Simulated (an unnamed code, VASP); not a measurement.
# Cross-check of W2N between VASP and the unnamed code, part 2 of 3

Wanted: the spread between two codes on one cell, functional and k mesh. The cell is taken from a series of runs on this material, whose earlier steps may have relaxed, scaled, displaced or heated it; both programs get it as it stands.

VASP 6.6.1 and the unnamed code.

So far: The structure; the unnamed code: zone-centre phonons, PBEsol.

### 3. VASP: zone-centre phonons, PBEsol

Level of this step: PBEsol, no spin polarisation; plane waves and PAW (N, W) (VASP).

The same cell, functional, mesh and smearing now go to VASP, with its own data sets.

Lines of VASP's logs that name or quote its potential files are left out.

File INCAR:

```
SYSTEM = W2N
PREC = Accurate
ENCUT = 600
EDIFF = 1E-08
NELM = 120
ISMEAR = 1
SIGMA = 0.15
LREAL = .FALSE.
ALGO = Normal
GGA = PS
NBANDS = 23
LASPH = .TRUE.
LORBIT = 11
LWAVE = .FALSE.
LCHARG = .FALSE.
ISIF = 2
LDIPOL = .TRUE.
IDIPOL = 3
DIPOL = 0.5 0.5 0.336
LVHAR = .TRUE.
IBRION = 8
GGA_COMPAT = .FALSE.
NELMDL = -8
KPAR = 2
```

File POSCAR:

```
W2N
1.0
    2.7565822388      0.0000000000      0.0000000000
    0.0000000000      4.7963069179      0.0000000000
    0.0000000000      0.0000000000     29.7441607826
N W
2 4
Direct
    0.5000000000      0.5226979050      0.3358754080
    0.0000000000      0.9773020950      0.3365254760
    0.0000000000      0.3335637804      0.3815969437
    0.5000000000      0.8300831569      0.3865082691
    0.5000000000      0.1664362196      0.2908039403
    0.0000000000      0.6699168431      0.2858926149
```

File KPOINTS:

```
Automatic mesh
0
Gamma
14 8 1
0 0 0
```

The projector-augmented-wave data sets are N and W (PBE family, release 64).

On the command line:

```sh
$ mpirun -np 2 vasp_std
```

The log of the run:

```text
[banner, memory and clock lines left out]
running    2 mpi-ranks, on    1 nodes
 distrk:  each k-point on    1 cores,    2 groups
 distr:  one band on    1 cores,    1 groups

 POSCAR found type information on POSCAR N W
 POSCAR found :  2 types and       6 ions
|                                                                             |
|               ----> ADVICE to this user running VASP <----                  |
|                                                                             |
|     You enforced a specific xc type in the INCAR file but a different       |
|     [... a line on the potential file left out ...]
|     I HOPE YOU KNOW WHAT YOU ARE DOING!                                     |
|                                                                             |

 LDA part: xc-table for (Slater+PW92), standard interpolation
 POSCAR, INCAR and KPOINTS ok, starting setup
 FFT: planning ... GRIDC
 FFT: planning ... GRID_SOFT
 FFT: planning ... GRID
 WAVECAR not read
 entering main loop
       N       E                     dE             d eps       ncg     rms          rms(c)
DAV:   1     0.276616029914E+03    0.27662E+03   -0.12483E+04  1848   0.122E+03
DAV:   2    -0.250794691820E+02   -0.30170E+03   -0.29089E+03  2946   0.245E+02
DAV:   3    -0.714679433076E+02   -0.46388E+02   -0.45582E+02  2268   0.112E+02
DAV:   4    -0.740985531211E+02   -0.26306E+01   -0.26052E+01  2872   0.292E+01
DAV:   5    -0.741629423269E+02   -0.64389E-01   -0.64294E-01  2564   0.398E+00
DAV:   6    -0.741654726836E+02   -0.25304E-02   -0.25293E-02  3016   0.706E-01
DAV:   7    -0.741655385688E+02   -0.65885E-04   -0.65868E-04  2610   0.100E-01
DAV:   8    -0.741655421211E+02   -0.35523E-05   -0.35514E-05  3000   0.193E-02    0.502E+01
DAV:   9    -0.682346067325E+02    0.59309E+01   -0.37229E+01  2825   0.324E+01    0.207E+01
DAV:  10    -0.676823761959E+02    0.55223E+00   -0.84428E+00  2797   0.166E+01    0.109E+01
DAV:  11    -0.676447451679E+02    0.37631E-01   -0.68244E+00  2992   0.123E+01    0.462E+00
DAV:  12    -0.672292137354E+02    0.41553E+00   -0.19840E+00  2943   0.726E+00    0.513E-01
DAV:  13    -0.672315236197E+02   -0.23099E-02   -0.91237E-02  2520   0.176E+00    0.452E-01
DAV:  14    -0.672295755618E+02    0.19481E-02   -0.10922E-02  2728   0.598E-01    0.213E-01
[...]
DAV:  24    -0.672298910241E+02   -0.41587E-05   -0.63345E-08  1947   0.802E-04    0.321E-04
DAV:  25    -0.672298967111E+02   -0.56870E-05   -0.10302E-07  1961   0.641E-04    0.204E-04
DAV:  26    -0.672299001311E+02   -0.34200E-05   -0.98496E-08  1937   0.641E-04    0.179E-04
DAV:  27    -0.672299009441E+02   -0.81300E-06   -0.11275E-08  1765   0.343E-04    0.172E-04
DAV:  28    -0.672299012205E+02   -0.27646E-06   -0.23831E-09  1695   0.170E-04    0.470E-05
DAV:  29    -0.672299013410E+02   -0.12046E-06   -0.13349E-09  1656   0.130E-04    0.106E-04
DAV:  30    -0.672299013993E+02   -0.58308E-07   -0.56881E-10  1648   0.100E-04    0.229E-05
DAV:  31    -0.672299014062E+02   -0.69681E-08    0.12137E-10  1634   0.443E-05
   1 F= -.67229901E+02 E0= -.67231133E+02  d E =0.369447E-02
 Linear response reoptimize wavefunctions to high precision
DAV:   1    -0.672299014139E+02   -0.76097E-08    0.20090E-10  1655   0.273E-05
DAV:   2    -0.672299014138E+02    0.25466E-10    0.25083E-10  1655   0.141E-05
 Linear response DOF=           9
 Linear response progress:
  Degree of freedom:   1/  9
       N       E                     dE             d eps       ncg     rms          rms(c)
RMM:   1    -0.225116494339E+00   -0.22512E+00    0.18481E-01  6161   0.272E+00
RMM:   2    -0.223949482857E+00    0.11670E-02   -0.16253E-02  4396   0.635E-01    0.266E-01
RMM:   3    -0.225103757661E+00   -0.11543E-02   -0.24874E-03  4755   0.211E-01    0.147E-01
RMM:   4    -0.226408130410E+00   -0.13044E-02   -0.73960E-04  4350   0.139E-01    0.248E-02
RMM:   5    -0.226351765219E+00    0.56365E-04   -0.91781E-05  5209   0.402E-02    0.949E-03
RMM:   6    -0.226309317323E+00    0.42448E-04   -0.11170E-05  5041   0.150E-02    0.859E-03
[...]
RMM:  11    -0.130849733832E+00    0.19399E-06    0.68237E-08  3840   0.633E-04    0.137E-04
RMM:  12    -0.130849679864E+00    0.53968E-07   -0.76910E-08  3724   0.315E-04    0.622E-05
RMM:  13    -0.130849620502E+00    0.59362E-07   -0.20425E-07  3895   0.214E-04    0.335E-05
RMM:  14    -0.130849632481E+00   -0.11979E-07   -0.20467E-07  3942   0.180E-04    0.103E-05
RMM:  15    -0.130849634955E+00   -0.24743E-08   -0.13837E-07  3886   0.165E-04    0.601E-06
RMM:  16    -0.130849648932E+00   -0.13976E-07   -0.13622E-07  3960   0.159E-04    0.382E-06
RMM:  17    -0.130849646658E+00    0.22733E-08   -0.10336E-07  3976   0.156E-04    0.261E-06
RMM:  18    -0.130849646858E+00   -0.19934E-09   -0.15942E-07  3852   0.156E-04    0.179E-06
RMM:  19    -0.130849645470E+00    0.13875E-08   -0.95148E-08  4136   0.152E-04    0.138E-06
 first order change of Fermi-energy  -0.15456E+00
 force on displaced ion       3 direction 2 :   0.000 -17.175   0.932
 Linear response progress:
  Degree of freedom:   6/  9
       N       E                     dE             d eps       ncg     rms          rms(c)
RMM:   1    -0.155661815597E+00   -0.15566E+00   -0.91208E-02  4679   0.214E+00
RMM:   2    -0.145790794616E+00    0.98710E-02   -0.16008E-02  3056   0.761E-01    0.701E-01
[...]
RMM:  17    -0.130272077955E+00    0.75161E-06   -0.28145E-08  3658   0.353E-04    0.583E-05
RMM:  18    -0.130271494317E+00    0.58364E-06   -0.25180E-07  3621   0.312E-04    0.286E-05
RMM:  19    -0.130270928519E+00    0.56580E-06   -0.27879E-07  3669   0.273E-04    0.301E-05
RMM:  20    -0.130270646250E+00    0.28227E-06   -0.27691E-07  3666   0.215E-04    0.107E-05
RMM:  21    -0.130270607766E+00    0.38484E-07   -0.11547E-07  3938   0.161E-04    0.320E-06
RMM:  22    -0.130270602527E+00    0.52396E-08   -0.34379E-07  3930   0.148E-04    0.321E-06
RMM:  23    -0.130270624456E+00   -0.21929E-07   -0.17925E-07  3982   0.143E-04    0.334E-06
RMM:  24    -0.130270666746E+00   -0.42290E-07   -0.23197E-07  3918   0.141E-04    0.312E-06
 first order change of Fermi-energy   0.18288E+00
 force on displaced ion       3 direction 3 :   0.000   0.935 -15.425
 Linear response progress:
  Degree of freedom:   7/  9
       N       E                     dE             d eps       ncg     rms          rms(c)
RMM:   1    -0.112248140416E+00   -0.11225E+00   -0.10369E-01  4765   0.174E+00
RMM:   2    -0.108606940597E+00    0.36412E-02   -0.72504E-03  4214   0.432E-01    0.208E-01
RMM:   3    -0.107993496839E+00    0.61344E-03   -0.16682E-03  4848   0.140E-01    0.123E-01
RMM:   4    -0.107732220575E+00    0.26128E-03   -0.57071E-04  4386   0.118E-01    0.190E-02
RMM:   5    -0.107808913398E+00   -0.76693E-04   -0.17074E-04  5408   0.350E-02    0.256E-02
RMM:   6    -0.107785587838E+00    0.23326E-04   -0.38185E-05  4876   0.229E-02    0.570E-03
RMM:   7    -0.107795931846E+00   -0.10344E-04   -0.60487E-06  5246   0.794E-03    0.251E-03
RMM:   8    -0.107796634008E+00   -0.70216E-06   -0.48091E-07  5175   0.300E-03    0.114E-03
RMM:   9    -0.107796387284E+00    0.24672E-06   -0.21304E-07  5226   0.114E-03    0.584E-04
RMM:  10    -0.107796036084E+00    0.35120E-06   -0.20637E-07  5466   0.502E-04    0.141E-04
RMM:  11    -0.107796046371E+00   -0.10287E-07   -0.32994E-07  5605   0.273E-04    0.110E-04
RMM:  12    -0.107796073069E+00   -0.26697E-07   -0.44217E-08  5505   0.194E-04    0.303E-05
RMM:  13    -0.107796088080E+00   -0.15012E-07   -0.23643E-07  5915   0.146E-04    0.114E-05
RMM:  14    -0.107796092710E+00   -0.46297E-08   -0.77337E-08  5876   0.125E-04    0.439E-06
 first order change of Fermi-energy  -0.11900E-02
 force on displaced ion       4 direction 1 :  -8.719   0.006   0.014
 Linear response progress:
  Degree of freedom:   8/  9
       N       E                     dE             d eps       ncg     rms          rms(c)
RMM:   1    -0.136425348104E+00   -0.13643E+00   -0.11546E-01  3751   0.181E+00
RMM:   2    -0.129901714779E+00    0.65236E-02   -0.79541E-03  2925   0.529E-01    0.238E-01
RMM:   3    -0.129793443987E+00    0.10827E-03   -0.19083E-03  3414   0.160E-01    0.150E-01
RMM:   4    -0.131921317176E+00   -0.21279E-02   -0.43987E-03  3808   0.221E-01    0.221E-01
RMM:   5    -0.129855029658E+00    0.20663E-02   -0.22657E-03  3532   0.176E-01    0.304E-02
RMM:   6    -0.129880595306E+00   -0.25566E-04   -0.22142E-04  3524   0.502E-02    0.164E-02
RMM:   7    -0.129884803954E+00   -0.42086E-05   -0.18029E-05  3405   0.180E-02    0.636E-03
RMM:   8    -0.129882885310E+00    0.19186E-05   -0.64819E-06  3471   0.670E-03    0.249E-03
RMM:   9    -0.129885481667E+00   -0.25964E-05    0.74180E-07  3562   0.288E-03    0.440E-04
RMM:  10    -0.129885345472E+00    0.13620E-06   -0.79838E-07  3740   0.985E-04    0.312E-04
RMM:  11    -0.129885360016E+00   -0.14545E-07   -0.38851E-07  3740   0.504E-04    0.160E-04
RMM:  12    -0.129885538671E+00   -0.17866E-06   -0.36040E-07  3733   0.299E-04    0.420E-05
RMM:  13    -0.129885509865E+00    0.28807E-07    0.10926E-07  3963   0.200E-04    0.233E-05
RMM:  14    -0.129885523644E+00   -0.13780E-07   -0.52786E-08  3812   0.175E-04    0.149E-05
RMM:  15    -0.129885534833E+00   -0.11189E-07    0.25578E-08  3923   0.163E-04    0.527E-06
RMM:  16    -0.129885543803E+00   -0.89702E-08   -0.29488E-08  3964   0.158E-04    0.386E-06
 first order change of Fermi-energy   0.26932E+00
 force on displaced ion       4 direction 2 :   0.000 -13.562  -2.962
 Linear response progress:
  Degree of freedom:   9/  9
       N       E                     dE             d eps       ncg     rms          rms(c)
RMM:   1    -0.156940458254E+00   -0.15694E+00   -0.68607E-02  4738   0.220E+00
RMM:   2    -0.148010836781E+00    0.89296E-02   -0.15679E-02  3062   0.785E-01    0.760E-01
RMM:   3    -0.296996458745E+00   -0.14899E+00   -0.36594E-01  4486   0.183E+00    0.189E+00
RMM:   4    -0.131157596382E+00    0.16584E+00   -0.16869E-01  3968   0.135E+00    0.346E-01
RMM:   5    -0.131560907051E+00   -0.40331E-03   -0.10889E-02  3657   0.318E-01    0.979E-02
RMM:   6    -0.131530383367E+00    0.30524E-04   -0.63794E-04  3191   0.117E-01    0.514E-02
RMM:   7    -0.131587250665E+00   -0.56867E-04   -0.11969E-04  3312   0.504E-02    0.178E-02
RMM:   8    -0.131609397287E+00   -0.22147E-04   -0.32577E-05  3486   0.221E-02    0.102E-02
RMM:   9    -0.131637928983E+00   -0.28532E-04   -0.21089E-06  3576   0.943E-03    0.500E-03
RMM:  10    -0.131644645251E+00   -0.67163E-05   -0.50324E-07  3556   0.449E-03    0.263E-03
RMM:  11    -0.131659701257E+00   -0.15056E-04   -0.54921E-07  3415   0.394E-03    0.162E-03
RMM:  12    -0.131678076641E+00   -0.18375E-04   -0.96466E-07  3357   0.285E-03    0.106E-03
RMM:  13    -0.131683513244E+00   -0.54366E-05   -0.61321E-07  3538   0.154E-03    0.467E-04
RMM:  14    -0.131693391274E+00   -0.98780E-05    0.50519E-08  3536   0.148E-03    0.291E-04
[...]
RMM:  24    -0.131691163627E+00   -0.53854E-07   -0.22682E-07  3934   0.132E-04    0.406E-06
RMM:  25    -0.131691212214E+00   -0.48587E-07   -0.18030E-07  4036   0.131E-04    0.241E-06
RMM:  26    -0.131691273520E+00   -0.61305E-07   -0.20145E-07  4210   0.130E-04    0.172E-06
RMM:  27    -0.131691312741E+00   -0.39221E-07   -0.19639E-07  4147   0.129E-04    0.101E-06
RMM:  28    -0.131691334610E+00   -0.21869E-07   -0.20152E-07  4016   0.129E-04    0.810E-07
RMM:  29    -0.131691332884E+00    0.17253E-08   -0.20132E-07  3852   0.129E-04    0.897E-07
RMM:  30    -0.131691342243E+00   -0.93585E-08   -0.20078E-07  3801   0.129E-04    0.729E-07
RMM:  31    -0.131691337285E+00    0.49576E-08   -0.19837E-07  3726   0.129E-04    0.858E-07
 first order change of Fermi-energy  -0.17396E+00
 force on displaced ion       4 direction 3 :   0.000  -2.855 -20.130
 Linear response finished
```

### Correction: the dipole correction in a response run

The input of VASP's phonon run in step 3 combines linear response (IBRION = 8) with the dipole correction (LDIPOL). VASP doesn't warn of that, but in this version the combination can spoil the modes that move atoms along the normal. The modes show it: a free slab can be moved in any direction at no cost, so three of them must be zero, yet only two lie within 10 cm⁻¹ of zero.

The rerun leaves the dipole correction out. Changes to INCAR:

```diff
-LDIPOL = .TRUE.
-IDIPOL = 3
-DIPOL = 0.5 0.5 0.336
-LVHAR = .TRUE.
-KPAR = 2
+KPAR = 16
```

KPAR shares the k points among the ranks. The runs side by side:

| run | LDIPOL |
| --- | --- |
| first run | on |
| rerun | off |
| finite displacements | on |

The modes in cm⁻¹, with imaginary ones negative and each column sorted, so that a row need not be the same vibration throughout:

| no. | first run | rerun | finite displacements |
| --- | --- | --- | --- |
| 1 | -37.6 | -0.4 | -0.1 |
| 2 | -0.1 | -0.1 | 0.0 |
| 3 | -0.1 | -0.1 | 0.0 |
| 4 | 85.8 | 85.8 | 85.7 |
| 5 | 95.7 | 95.7 | 95.8 |
| 6 | 97.6 | 97.6 | 97.6 |
| 7 | 134.2 | 134.2 | 134.2 |
| 8 | 140.6 | 140.6 | 140.6 |
| 9 | 156.7 | 156.8 | 156.7 |
| 10 | 162.6 | 162.6 | 162.3 |
| 11 | 190.4 | 190.4 | 190.3 |
| 12 | 200.3 | 200.6 | 200.7 |
| 13 | 356.9 | 356.9 | 356.8 |
| 14 | 375.3 | 375.3 | 375.2 |
| 15 | 413.5 | 413.5 | 413.4 |
| 16 | 538.8 | 538.7 | 538.5 |
| 17 | 588.7 | 610.3 | 610.0 |
| 18 | 610.4 | 635.7 | 636.2 |

Finite displacements (IBRION = 6) are an independent check, and do work with the dipole correction. Row by row, the rerun and that check differ by at most 0.6 cm⁻¹. Differences are taken before rounding. The first run was on 2 MPI ranks of Intel Xeon Platinum 8375C at 2.90GHz (Ice Lake), shared host. The new runs used another build of VASP 6.6.1, on 16 MPI ranks of AMD EPYC (Zen 4) in a virtual machine, shared host.

Row by row, the first run and the rerun differ most at no. 1 (-37.6 against -0.4 cm⁻¹), no. 17 (588.7 against 610.3 cm⁻¹) and no. 18 (610.4 against 635.7 cm⁻¹). These values supersede the first ones. Other numbers and conclusions above still rest on the first settings, and may be off too.

(Part 2 of 3 ends here.)

[Lines on the potential files, build, host, timing and source positions are cut from VASP's logs without a mark.]

[Logs are printed without paths, hosts, clocks, repeated set-up lines and the standing remarks that a program may print on its own settings, such as how far it seeks lower states.]

[Hosts, paths, dates, database ids (printed as entryN), source tags and the programs' standing remarks are cut or masked in the printed files.]

[VASP runs that did not converge can be left out without a line of their own.]
